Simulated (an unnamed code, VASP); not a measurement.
# InP in two plane-wave programs, part 2 of 2

Wanted: the spread between two codes on one cell, functional and k mesh. The cell is taken from a series of runs on this material, whose earlier steps may have relaxed, scaled, displaced or heated it; both programs get it as it stands.

VASP 6.6.1 and the unnamed code.

So far: The starting structure; the unnamed code: zone-centre phonons, PBE, pair 1; VASP: zone-centre phonons, PBE, pair 1.

### 3. VASP: zone-centre phonons, PBE, pair 1 (continued)

Level of this step: PBE; plane waves and PAW (In_d, P) (VASP).

Numbers of over 12 decimals in the logs are rounded to 6 here.

From OUTCAR (step 3):

```text
ion  position               nearest neighbor table
   1  0.332  0.664  0.414-   2 2.47   2 2.47   2 2.47
   2  0.668  0.336  0.393-   1 2.47   1 2.47   1 2.47

  LATTYP: Found a base centered orthorhombic cell.
 ALAT       =     4.2224802749
 B/A-ratio  =     1.6974097914
 C/A-ratio  =     5.8733252462

 Subroutine GETGRP returns: Found  2 space group operations
 (whereof  2 operations were pure point group operations)

The static configuration has the point symmetry C_1h.

 Found     25 irreducible k-points:

   k-points           NKPTS =     25   k-points in BZ     NKDIM =     25   number of bands    NBANDS=     15

   dimension x,y,z NGX =    32 NGY =   30 NGZ =  192
   dimension x,y,z NGXF=    64 NGYF=   60 NGZF=  384

   ENCUT  =  500.0 eV  36.75 Ry    6.06 a.u.   7.70  7.58 45.22*2*pi/ulx,y,z

   NELECT =      18.0000    total number of electrons

 k-points in reciprocal lattice and weights: Automatic mesh
   0.00000000  0.00000000  0.00000000       0.012
   0.11111111 -0.00000000  0.00000000       0.049
   0.22222222  0.00000000  0.00000000       0.049
   0.33333333 -0.00000000  0.00000000       0.049
   0.44444444  0.00000000  0.00000000       0.049
   0.00000000  0.11111111  0.00000000       0.025
   0.11111111  0.11111111  0.00000000       0.049
   0.22222222  0.11111111  0.00000000       0.049
   0.33333333  0.11111111  0.00000000       0.049
[...]
0.00000000  0.44444444  0.00000000       0.025
   0.11111111  0.44444444  0.00000000       0.025

 dipolmoment           0.000000      0.000000     -0.090018 electrons x Angstroem

 average (electrostatic) potential at core
       1-104.4491       2 -91.2750

  Total        0.3361764      0.8571174     -0.0132658      0.0000000      0.0003608      0.0000000
  in kB        1.4352716      3.6593777     -0.0566372      0.0000000      0.0015403      0.0000000
  external PRESSURE =       1.6793374 kB  Pullay stress =       0.0000000 kB

  energy-cutoff  :      500.00
  volume of cell :      375.27
      direct lattice vectors                 reciprocal lattice vectors
     4.222480275  0.000000000  0.000000000     0.236827631  0.139522956  0.000000000
    -2.111240137  3.583639681  0.000000000     0.000000000  0.279045911  0.000000000
     0.000000000  0.000000000 24.800000000     0.000000000  0.000000000  0.040322581

 POSITION                                       TOTAL-FORCE (eV/Angst)
 -----------------------------------------------------------------------------------
     -0.00000      2.37938     10.26435         0.000000      0.000603     -0.004165
      2.11124      1.20426      9.73565        -0.000000     -0.000603      0.004165
 -----------------------------------------------------------------------------------
    total drift:                                0.000028      0.000031     -0.000011

 Eigenvectors and eigenvalues of the dynamical matrix
 ----------------------------------------------------

[... 26 lines left out ...]
             X         Y         Z           dx          dy          dz
     -0.000000  2.379376 10.264353    -0.000000   -0.004470    0.945309
      2.111240  1.204264  9.735647    -0.000000   -0.002754    0.326134

 ELASTIC MODULI CONTR FROM IONIC RELAXATION (kBar)
 Direction    XX          YY          ZZ          XY          YZ          ZX
 --------------------------------------------------------------------------------
 XX        -268.3518   -194.8231   -175.4295     -0.0000    -17.5321     -0.0000
 YY        -194.8231   -281.9549   -177.1172     -0.0000     20.5015      0.0000
 ZZ        -175.4295   -177.1172   -132.3018     -0.0000      0.3054      0.0000
 XY          -0.0000     -0.0000     -0.0000    -33.5770      0.0000    -21.2871
 YZ         -17.5321     20.5015      0.3054      0.0000     -9.0039     -0.0000
 ZX          -0.0000      0.0000      0.0000    -21.2871     -0.0000    -13.4956
 --------------------------------------------------------------------------------

 vacuum level on the upper side and lower side of the slab         0.790         1.867
```

The gap is read on the k-mesh alone, so it is an upper bound where the band edges lie off the mesh. Energies printed during the response cycles are not total energies of the cell.

### 4. Differences

Known differences besides the potentials themselves: fixed occupations in the unnamed code, narrow Gaussian smearing in VASP; the unnamed code cuts the interaction across the vacuum, VASP repeats the sheet with a dipole correction (LDIPOL); the cutoff is 420 eV in the unnamed code and 500 eV in VASP. Total energies have different zeros and are not compared.

Both answers:

| quantity | unnamed code | VASP | difference |
| --- | --- | --- | --- |
| frequency 1 of the sorted lists (cm⁻¹) | 0.0 | -21.3 | +21.3 |

That frequency is where the two lists differ most. Here are all the zone-centre modes by rising frequency (cm⁻¹; imaginary ones negative). Three are rigid translations and should lie at zero:

| program | modes |
| --- | --- |
| unnamed code | 0.0, 0.0, 0.0, 138.5, 342.8, 342.8 |
| VASP | -21.3, -0.1, 0.0, 144.1, 340.4, 340.6 |

Not compared: the zone-centre modes one by one (VASP has an acoustic mode far from zero). Where the cell holds vacuum, a pressure given here is an average over it and none of the material.

### 5. The unnamed code: zone-centre phonons, PBE, pair 2

Second derivatives magnify differences that forces hide, and they need a tight electronic threshold.

The cell is taken from a series of runs on this material, whose earlier steps may have relaxed, scaled, displaced or heated it; both programs get it as it stands.

The input, input.yaml:

```yaml
crystal:
  lattice:
    - [4.1802554722, 0.0, 0.0]
    - [-2.0901277361, 3.6567751851, 0.0]
    - [0.0, 0.0, 24.8]
  atoms:
    - { symbol: In, position: [0.3339765467, 0.6679530934, 0.413492273] }
    - { symbol: P, position: [0.6660234533, 0.3320469066, 0.3929593399] }
  periodic: [true, true, false]
kpoints:
  mp_grid: { grid: [9, 9, 1] }
hamiltonian:
  xc: pbe
  pseudopotentials: { kind: paw, paw: { folder: soft_1 } }
scf:
  occupations: { method: fixed }
output:
  eigenvalues: true
phonons:
  method: dfpt
```

On the command line:

```console
$ dft run input.yaml --threads 4 --pin off --max-ram 16384MiB --backend cpu --events-out ev --progress --plain --runs-dir out
```

Output:

```text
[...]
Crystal: 2 atoms, lattice volume = 379.099 Å³
Basis set: ecut = 420 eV, 7357 PW (Γ), exchange–correlation on 60×60×360 points (8 copies of the dense FFT grid, shifted against one another)
Bands: 13, of which v1, the nominal top of the filled ones, is band 9 counted from 1 (8 counted from 0)
Symmetry: 2 space group operations
k-points: 25 of 81 (time reversal used)
[...]
k-point 2: bands = [... 5 lower, -14.8363, -8.1508, -6.4018, -5.9115, -2.6459, -1.5071 (-1.5071°), -0.1529, 0.2764]
  k-point 24: bands = [... 5 lower, -14.1462, -9.6319, -7.2707, -5.6953, -2.5725, -0.6435 (-0.6435°), -0.0034, 0.8780]
  ° read free of the cell's end (the report's vacuum.weakly_bound_levels)
[...]
ASR residual: 5.561e-5 → 0.000e0 eV/Å²; symmetrization residual: 2.320e-5 eV/Å²
  ASR residual per site (eV/Å²): 5.56e-5 2.70e-5
  Γ frequencies (cm⁻¹): 0.00 0.00 0.00 134.02 338.26 338.39
[...]
[key lines of the parts left out:]
SCF converged after 12 iterations
Free energy (F): -6353.203108 eV
Fermi energy:    -5.156404 eV
```

Run time: 22 s. Hardware: 4 threads of Arm Neoverse V2, shared host; peak memory 0.98 GiB.

### 6. VASP: zone-centre phonons, PBE, pair 2

The same cell, functional and mesh now go to VASP, with its own data sets.

The input, INCAR:

```
SYSTEM = InP
PREC = Accurate
ENCUT = 500
EDIFF = 1E-08
NELM = 120
ISMEAR = 0
SIGMA = 0.01
LREAL = .FALSE.
ALGO = Normal
GGA = PE
NBANDS = 15
LORBIT = 11
LWAVE = .FALSE.
LCHARG = .FALSE.
ISIF = 2
LDIPOL = .TRUE.
IDIPOL = 3
DIPOL = 0.5 0.5 0.403
LVHAR = .TRUE.
IBRION = 8
LASPH = .TRUE.
GGA_COMPAT = .FALSE.
EFERMI = MIDGAP
NELMDL = -8
KPAR = 2
```

The input, POSCAR:

```
InP
1.0
    4.1802554722      0.0000000000      0.0000000000
   -2.0901277361      3.6567751851      0.0000000000
    0.0000000000      0.0000000000     24.8000000000
In P
1 1
Direct
    0.3339765467      0.6679530934      0.4134922730
    0.6660234533      0.3320469066      0.3929593399
```

The input, KPOINTS:

```
Automatic mesh
0
Gamma
9 9 1
0 0 0
```

The projector-augmented-wave data sets are In_d and P (PBE family, release 64).

On the command line:

```console
$ mpirun -np 2 vasp_std
```

Output:

```text
[... set-up lines as in an earlier step ...]
 entering main loop
       N       E                     dE             d eps       ncg     rms          rms(c)
DAV:   1     0.105986887707E+03    0.10599E+03   -0.63885E+03   870   0.795E+02
DAV:   2     0.276473215500E+01   -0.10322E+03   -0.99326E+02   876   0.208E+02
DAV:   3    -0.786669770505E+01   -0.10631E+02   -0.10563E+02   964   0.741E+01
DAV:   4    -0.820569126151E+01   -0.33899E+00   -0.33846E+00   996   0.171E+01
[...]
DAV:  29    -0.754216847822E+01   -0.23283E-07   -0.44160E-10   683   0.153E-04    0.443E-05
DAV:  30    -0.754216849148E+01   -0.13258E-07   -0.78620E-11   704   0.106E-04    0.196E-05
DAV:  31    -0.754216849489E+01   -0.34124E-08    0.16594E-10   816   0.390E-05
   1 F= -.75421685E+01 E0= -.75421685E+01  d E =0.000000E+00
 Linear response reoptimize wavefunctions to high precision
DAV:   1    -0.754216849754E+01   -0.26471E-08    0.18282E-10   669   0.274E-05
DAV:   2    -0.754216849749E+01    0.50932E-10    0.21534E-10   851   0.123E-05
 Linear response DOF=           6
 Linear response progress:
[...]
RMM:  14    -0.492684312223E-01    0.14478E-07    0.13930E-08  1332   0.760E-05    0.114E-04
RMM:  15    -0.492684510590E-01   -0.19837E-07   -0.23694E-08  1502   0.269E-05    0.614E-05
RMM:  16    -0.492684514031E-01   -0.34416E-09    0.85718E-09  1620   0.145E-05    0.501E-05
 first order change of Fermi-energy  -0.37192E-02
 force on displaced ion       2 direction 2 :  -0.000 -10.134  -0.027
 Linear response progress:
  Degree of freedom:   6/  6
       N       E                     dE             d eps       ncg     rms          rms(c)
RMM:   1    -0.592556891192E-01   -0.59256E-01    0.12744E-02  1622   0.131E+00
RMM:   2    -0.590545118413E-01    0.20118E-03   -0.13392E-03  1479   0.323E-01    0.868E-02
RMM:   3    -0.585827565206E-01    0.47176E-03   -0.11835E-03  1464   0.177E-01    0.372E-02
RMM:   4    -0.586395481223E-01   -0.56792E-04   -0.97987E-05  1539   0.675E-02    0.256E-02
[...]
RMM:  16    -0.589404358056E-01    0.69879E-06    0.11018E-07  1567   0.192E-04    0.362E-05
RMM:  17    -0.589403693684E-01    0.66437E-07    0.32542E-08  1439   0.812E-05    0.308E-05
RMM:  18    -0.589403723988E-01   -0.30304E-08    0.53531E-08  1532   0.717E-05    0.195E-05
 first order change of Fermi-energy  -0.45597E+00
 force on displaced ion       2 direction 3 :  -0.000  -0.019  -2.008
 Linear response finished
```

Parts of OUTCAR (step 6):

```text
  Total        0.4141053      0.1442733     -0.0131191      0.0000000      0.0000403      0.0000000
  in kB        1.7501230      0.6097385     -0.0554451      0.0000000      0.0001703      0.0000000
  external PRESSURE =       0.7681388 kB  Pullay stress =       0.0000000 kB

 POSITION                                       TOTAL-FORCE (eV/Angst)
 -----------------------------------------------------------------------------------
      0.00000      2.44255     10.25461         0.000000     -0.000488     -0.003450
      2.09013      1.21422      9.74539         0.000000      0.000488      0.003450
 -----------------------------------------------------------------------------------
    total drift:                               -0.000031     -0.000406     -0.000383

[... 1 part as in an earlier step ...]

[... 1 further part left out ...]
```

### 7. Differences

The two programs side by side:

| quantity | unnamed code | VASP | difference |
| --- | --- | --- | --- |
| frequency 1 of the sorted lists (cm⁻¹) | 0.0 | -22.0 | +22.0 |

That frequency is where the two lists differ most. Here are all the zone-centre modes by rising frequency (cm⁻¹; imaginary ones negative). Three are rigid translations and should lie at zero:

| program | modes |
| --- | --- |
| unnamed code | 0.0, 0.0, 0.0, 134.0, 338.3, 338.4 |
| VASP | -22.0, -0.2, 0.0, 140.2, 336.1, 336.2 |

Not compared: the zone-centre modes one by one (VASP has an acoustic mode far from zero). Where the cell holds vacuum, a pressure given here is an average over it and none of the material.

### 8. VASP: zone-centre phonons, PBE, pair 3

Second derivatives magnify differences that forces hide, and they need a tight electronic threshold.

INCAR is that of step 6.

The input, POSCAR:

```
InP
1.0
    4.2224802749      0.0000000000      0.0000000000
   -2.1112401374      3.6202074332      0.0000000000
    0.0000000000      0.0000000000     24.8000000000
In P
1 1
Direct
    0.3326786068      0.6653572137      0.4134922379
    0.6673213932      0.3346427863      0.3929593750
```

KPOINTS is that of step 6.

On the command line:

```console
$ mpirun -np 2 vasp_std
```

Output:

```text
[... set-up lines as in an earlier step ...]
 entering main loop
       N       E                     dE             d eps       ncg     rms          rms(c)
DAV:   1     0.111760208189E+03    0.11176E+03   -0.63598E+03   830   0.798E+02
DAV:   2     0.359939698005E+01   -0.10816E+03   -0.10481E+03   876   0.210E+02
DAV:   3    -0.786757912213E+01   -0.11467E+02   -0.11398E+02  1008   0.762E+01
DAV:   4    -0.820533545750E+01   -0.33776E+00   -0.33694E+00   960   0.171E+01
[...]
DAV:  29    -0.754218321420E+01   -0.23671E-07   -0.13419E-10   655   0.115E-04    0.343E-05
DAV:  30    -0.754218323021E+01   -0.16008E-07   -0.20664E-10   676   0.832E-05    0.336E-05
DAV:  31    -0.754218323475E+01   -0.45434E-08    0.15758E-10   774   0.581E-05
   1 F= -.75421832E+01 E0= -.75421832E+01  d E =0.000000E+00
 Linear response reoptimize wavefunctions to high precision
DAV:   1    -0.754218323743E+01   -0.26741E-08    0.18522E-10   690   0.260E-05
DAV:   2    -0.754218323743E+01   -0.13642E-11    0.21438E-10   802   0.119E-05
 Linear response DOF=           6
 Linear response progress:
[...]
RMM:  11    -0.492333473583E-01    0.11976E-06    0.15009E-07  1543   0.295E-04    0.229E-04
RMM:  12    -0.492333638211E-01   -0.16463E-07   -0.28049E-07  1509   0.114E-04    0.168E-04
RMM:  13    -0.492333583280E-01    0.54931E-08   -0.72737E-08  1370   0.746E-05    0.569E-05
 first order change of Fermi-energy  -0.10580E-02
 force on displaced ion       2 direction 2 :  -0.000 -10.141   0.017
 Linear response progress:
  Degree of freedom:   6/  6
       N       E                     dE             d eps       ncg     rms          rms(c)
RMM:   1    -0.593265573242E-01   -0.59327E-01    0.12744E-02  1623   0.131E+00
RMM:   2    -0.591254554384E-01    0.20110E-03   -0.13392E-03  1480   0.323E-01    0.868E-02
RMM:   3    -0.586500909668E-01    0.47536E-03   -0.11813E-03  1469   0.177E-01    0.372E-02
RMM:   4    -0.587068559499E-01   -0.56765E-04   -0.96921E-05  1539   0.671E-02    0.256E-02
[...]
RMM:  22    -0.590102417248E-01   -0.68338E-07   -0.15804E-08  1467   0.128E-05    0.279E-06
RMM:  23    -0.590102959964E-01   -0.54272E-07    0.10873E-08  1534   0.120E-05    0.166E-06
RMM:  24    -0.590103039103E-01   -0.79139E-08   -0.12006E-08  1325   0.940E-06    0.160E-06
 first order change of Fermi-energy  -0.45655E+00
 force on displaced ion       2 direction 3 :   0.000   0.025  -2.008
 Linear response finished
```

From OUTCAR (step 8):

```text
  Total        0.1465516      0.4125130     -0.0129566      0.0000000      0.0001353      0.0000000
  in kB        0.6193673      1.7433935     -0.0547580      0.0000000      0.0005719      0.0000000
  external PRESSURE =       0.7693343 kB  Pullay stress =       0.0000000 kB

 POSITION                                       TOTAL-FORCE (eV/Angst)
 -----------------------------------------------------------------------------------
     -0.00000      2.40873     10.25461         0.000000      0.000477     -0.003763
      2.11124      1.21148      9.74539        -0.000000     -0.000477      0.003763
 -----------------------------------------------------------------------------------
    total drift:                               -0.000000      0.000381     -0.001023

[... 1 part as in an earlier step ...]

[... 1 further part left out ...]
```

### 9. The unnamed code: zone-centre phonons, PBE, pair 3

The same cell, functional and mesh now go to the unnamed code, which takes its cutoff from its data sets.

The cell is taken from a series of runs on this material, whose earlier steps may have relaxed, scaled, displaced or heated it; both programs get it as it stands.

input.yaml, the sections that differ from step 5:

```yaml
crystal:
  lattice:
    - [4.2224802749, 0.0, 0.0]
    - [-2.1112401374, 3.6202074332, 0.0]
    - [0.0, 0.0, 24.8]
  atoms:
    - { symbol: In, position: [0.3326786068, 0.6653572137, 0.4134922379] }
    - { symbol: P, position: [0.6673213932, 0.3346427863, 0.392959375] }
  periodic: [true, true, false]
# kpoints, hamiltonian, scf, output, phonons: as in step 5
```

On the command line:

```console
$ dft run input.yaml --threads 4 --pin off --max-ram 16384MiB --backend cpu --events-out ev --progress --plain --runs-dir out
```

Output:

```text
[...]
Crystal: 2 atoms, lattice volume = 379.099 Å³
Basis set: ecut = 420 eV, 7337 PW (Γ), exchange–correlation on 60×60×360 points (8 copies of the dense FFT grid, shifted against one another)
Bands: 13, of which v1, the nominal top of the filled ones, is band 9 counted from 1 (8 counted from 0)
Symmetry: 2 space group operations
k-points: 25 of 81 (time reversal used)
[...]
k-point 2: bands = [... 5 lower, -14.8248, -8.0907, -6.3885, -6.0034, -2.7121, -1.5349 (-1.5348°), -0.1145, 0.2938]
  k-point 24: bands = [... 5 lower, -14.1685, -9.6437, -7.2434, -5.7089, -2.5726, -0.5513 (-0.5513°), 0.0642, 0.9103]
  ° read free of the cell's end (the report's vacuum.weakly_bound_levels)
[...]
ASR residual: 1.325e-4 → 0.000e0 eV/Å²; symmetrization residual: 3.635e-5 eV/Å²
  ASR residual per site (eV/Å²): 1.33e-4 9.72e-5
  Γ frequencies (cm⁻¹): 0.00 0.00 0.00 134.02 338.21 338.44
[...]
[key lines of the parts left out:]
SCF converged after 12 iterations
Free energy (F): -6353.203114 eV
Fermi energy:    -5.156406 eV
```

Elapsed: 21 s, on 4 threads of Arm Neoverse V2, shared host; peak memory 0.97 GiB.

### 10. Side by side

Both answers:

| quantity | unnamed code | VASP | difference |
| --- | --- | --- | --- |
| frequency 1 of the sorted lists (cm⁻¹) | 0.0 | -21.9 | +21.9 |

That frequency is where the two lists differ most. Here are all the zone-centre modes by rising frequency (cm⁻¹; imaginary ones negative). Three are rigid translations and should lie at zero:

| program | modes |
| --- | --- |
| unnamed code | 0.0, 0.0, 0.0, 134.0, 338.2, 338.4 |
| VASP | -21.9, -0.1, 0.0, 140.2, 336.0, 336.2 |

Not compared: the zone-centre modes one by one (VASP has an acoustic mode far from zero). Where the cell holds vacuum, a pressure given here is an average over it and none of the material.

### 11. Results

| Item | Value |
| --- | --- |
| difference in frequency 1 of the sorted lists (zone-centre phonons, PBE, pair 1) | 21 cm⁻¹ |
| difference in frequency 1 of the sorted lists (zone-centre phonons, PBE, pair 2) | 22 cm⁻¹ |
| difference in frequency 1 of the sorted lists (zone-centre phonons, PBE, pair 3) | 22 cm⁻¹ |

In words: The difference in frequency 1 of the sorted lists is 21 cm⁻¹ (zone-centre phonons, PBE, pair 1). What causes the difference of the zone-centre phonons, PBE, pair 1 pair stays open here. What causes the difference of the zone-centre phonons, PBE, pair 2 pair stays open here. What causes the difference of the zone-centre phonons, PBE, pair 3 pair stays open here. Such differences can come from data sets, numerical settings and the points named under the comparisons, not from the functional's error against experiment.

### Going back: the dipole correction in a response run

The input of VASP's phonon run in step 6 combines linear response (IBRION = 8) with the dipole correction (LDIPOL). VASP doesn't warn of that, but in this version the combination can spoil the modes that move atoms along the normal. The modes show it: a free slab can be moved in any direction at no cost, so three of them must be zero, yet only two lie within 10 cm⁻¹ of zero.

The rerun leaves the dipole correction out. Changes to INCAR:

```diff
-LDIPOL = .TRUE.
-IDIPOL = 3
-DIPOL = 0.5 0.5 0.403
-LVHAR = .TRUE.
-KPAR = 2
+KPAR = 8
```

KPAR shares the k points among the ranks. The runs side by side:

| run | LDIPOL |
| --- | --- |
| first run | on |
| rerun | off |
| finite displacements | on |

The modes in cm⁻¹, with imaginary ones negative and each column sorted, so that a row need not be the same vibration throughout:

| no. | first run | rerun | finite displacements | unnamed code, unchanged |
| --- | --- | --- | --- | --- |
| 1 | -22.0 | -0.2 | -0.1 | 0.0 |
| 2 | -0.2 | -0.2 | -0.1 | 0.0 |
| 3 | 0.0 | 0.0 | 0.0 | 0.0 |
| 4 | 140.2 | 134.6 | 134.9 | 134.0 |
| 5 | 336.1 | 336.1 | 336.1 | 338.3 |
| 6 | 336.2 | 336.2 | 336.2 | 338.4 |

Finite displacements (IBRION = 6) are an independent check, and do work with the dipole correction. Row by row, the rerun and that check differ by at most 0.4 cm⁻¹. Differences are taken before rounding. The first run was on 2 MPI ranks of Intel Xeon Platinum 8375C at 2.90GHz (Ice Lake), shared host. The new runs used another build of VASP 6.6.1, on 8 MPI ranks of AMD EPYC (Zen 3) in a virtual machine, shared host.

Other runs of this study shared this setting, and were rerun too (modes are numbered from the lowest):

| run | quantity | first | rerun |
| --- | --- | --- | --- |
| PBE phonon run, first cell vector 4.222 Å | mode 1 (cm⁻¹) | -21.3 | -0.6 |
|  | mode 4 (cm⁻¹) | 144.1 | 138.7 |
| PBE phonon run, first cell vector 4.222 Å (step 8) | mode 1 (cm⁻¹) | -21.9 | -0.2 |
|  | mode 4 (cm⁻¹) | 140.2 | 134.6 |

Row by row, the first run and the rerun differ most at no. 1 (-22.0 against -0.2 cm⁻¹) and no. 4 (140.2 against 134.6 cm⁻¹). Row by row, the rerun and the unnamed code differ by at most 2.3 cm⁻¹. The new values replace the first ones. The other numbers above are still those of the first settings.

[Lines on the potential files, build, host, timing and source positions are cut from VASP's logs without a mark.]

[Logs are printed without paths, hosts, clocks, repeated set-up lines and the standing remarks that a program may print on its own settings, such as how far it seeks lower states.]

[Hosts, paths, dates, database ids (printed as entryN), source tags and the programs' standing remarks are cut or masked in the printed files.]

[VASP runs that did not converge can be left out without a line of their own.]
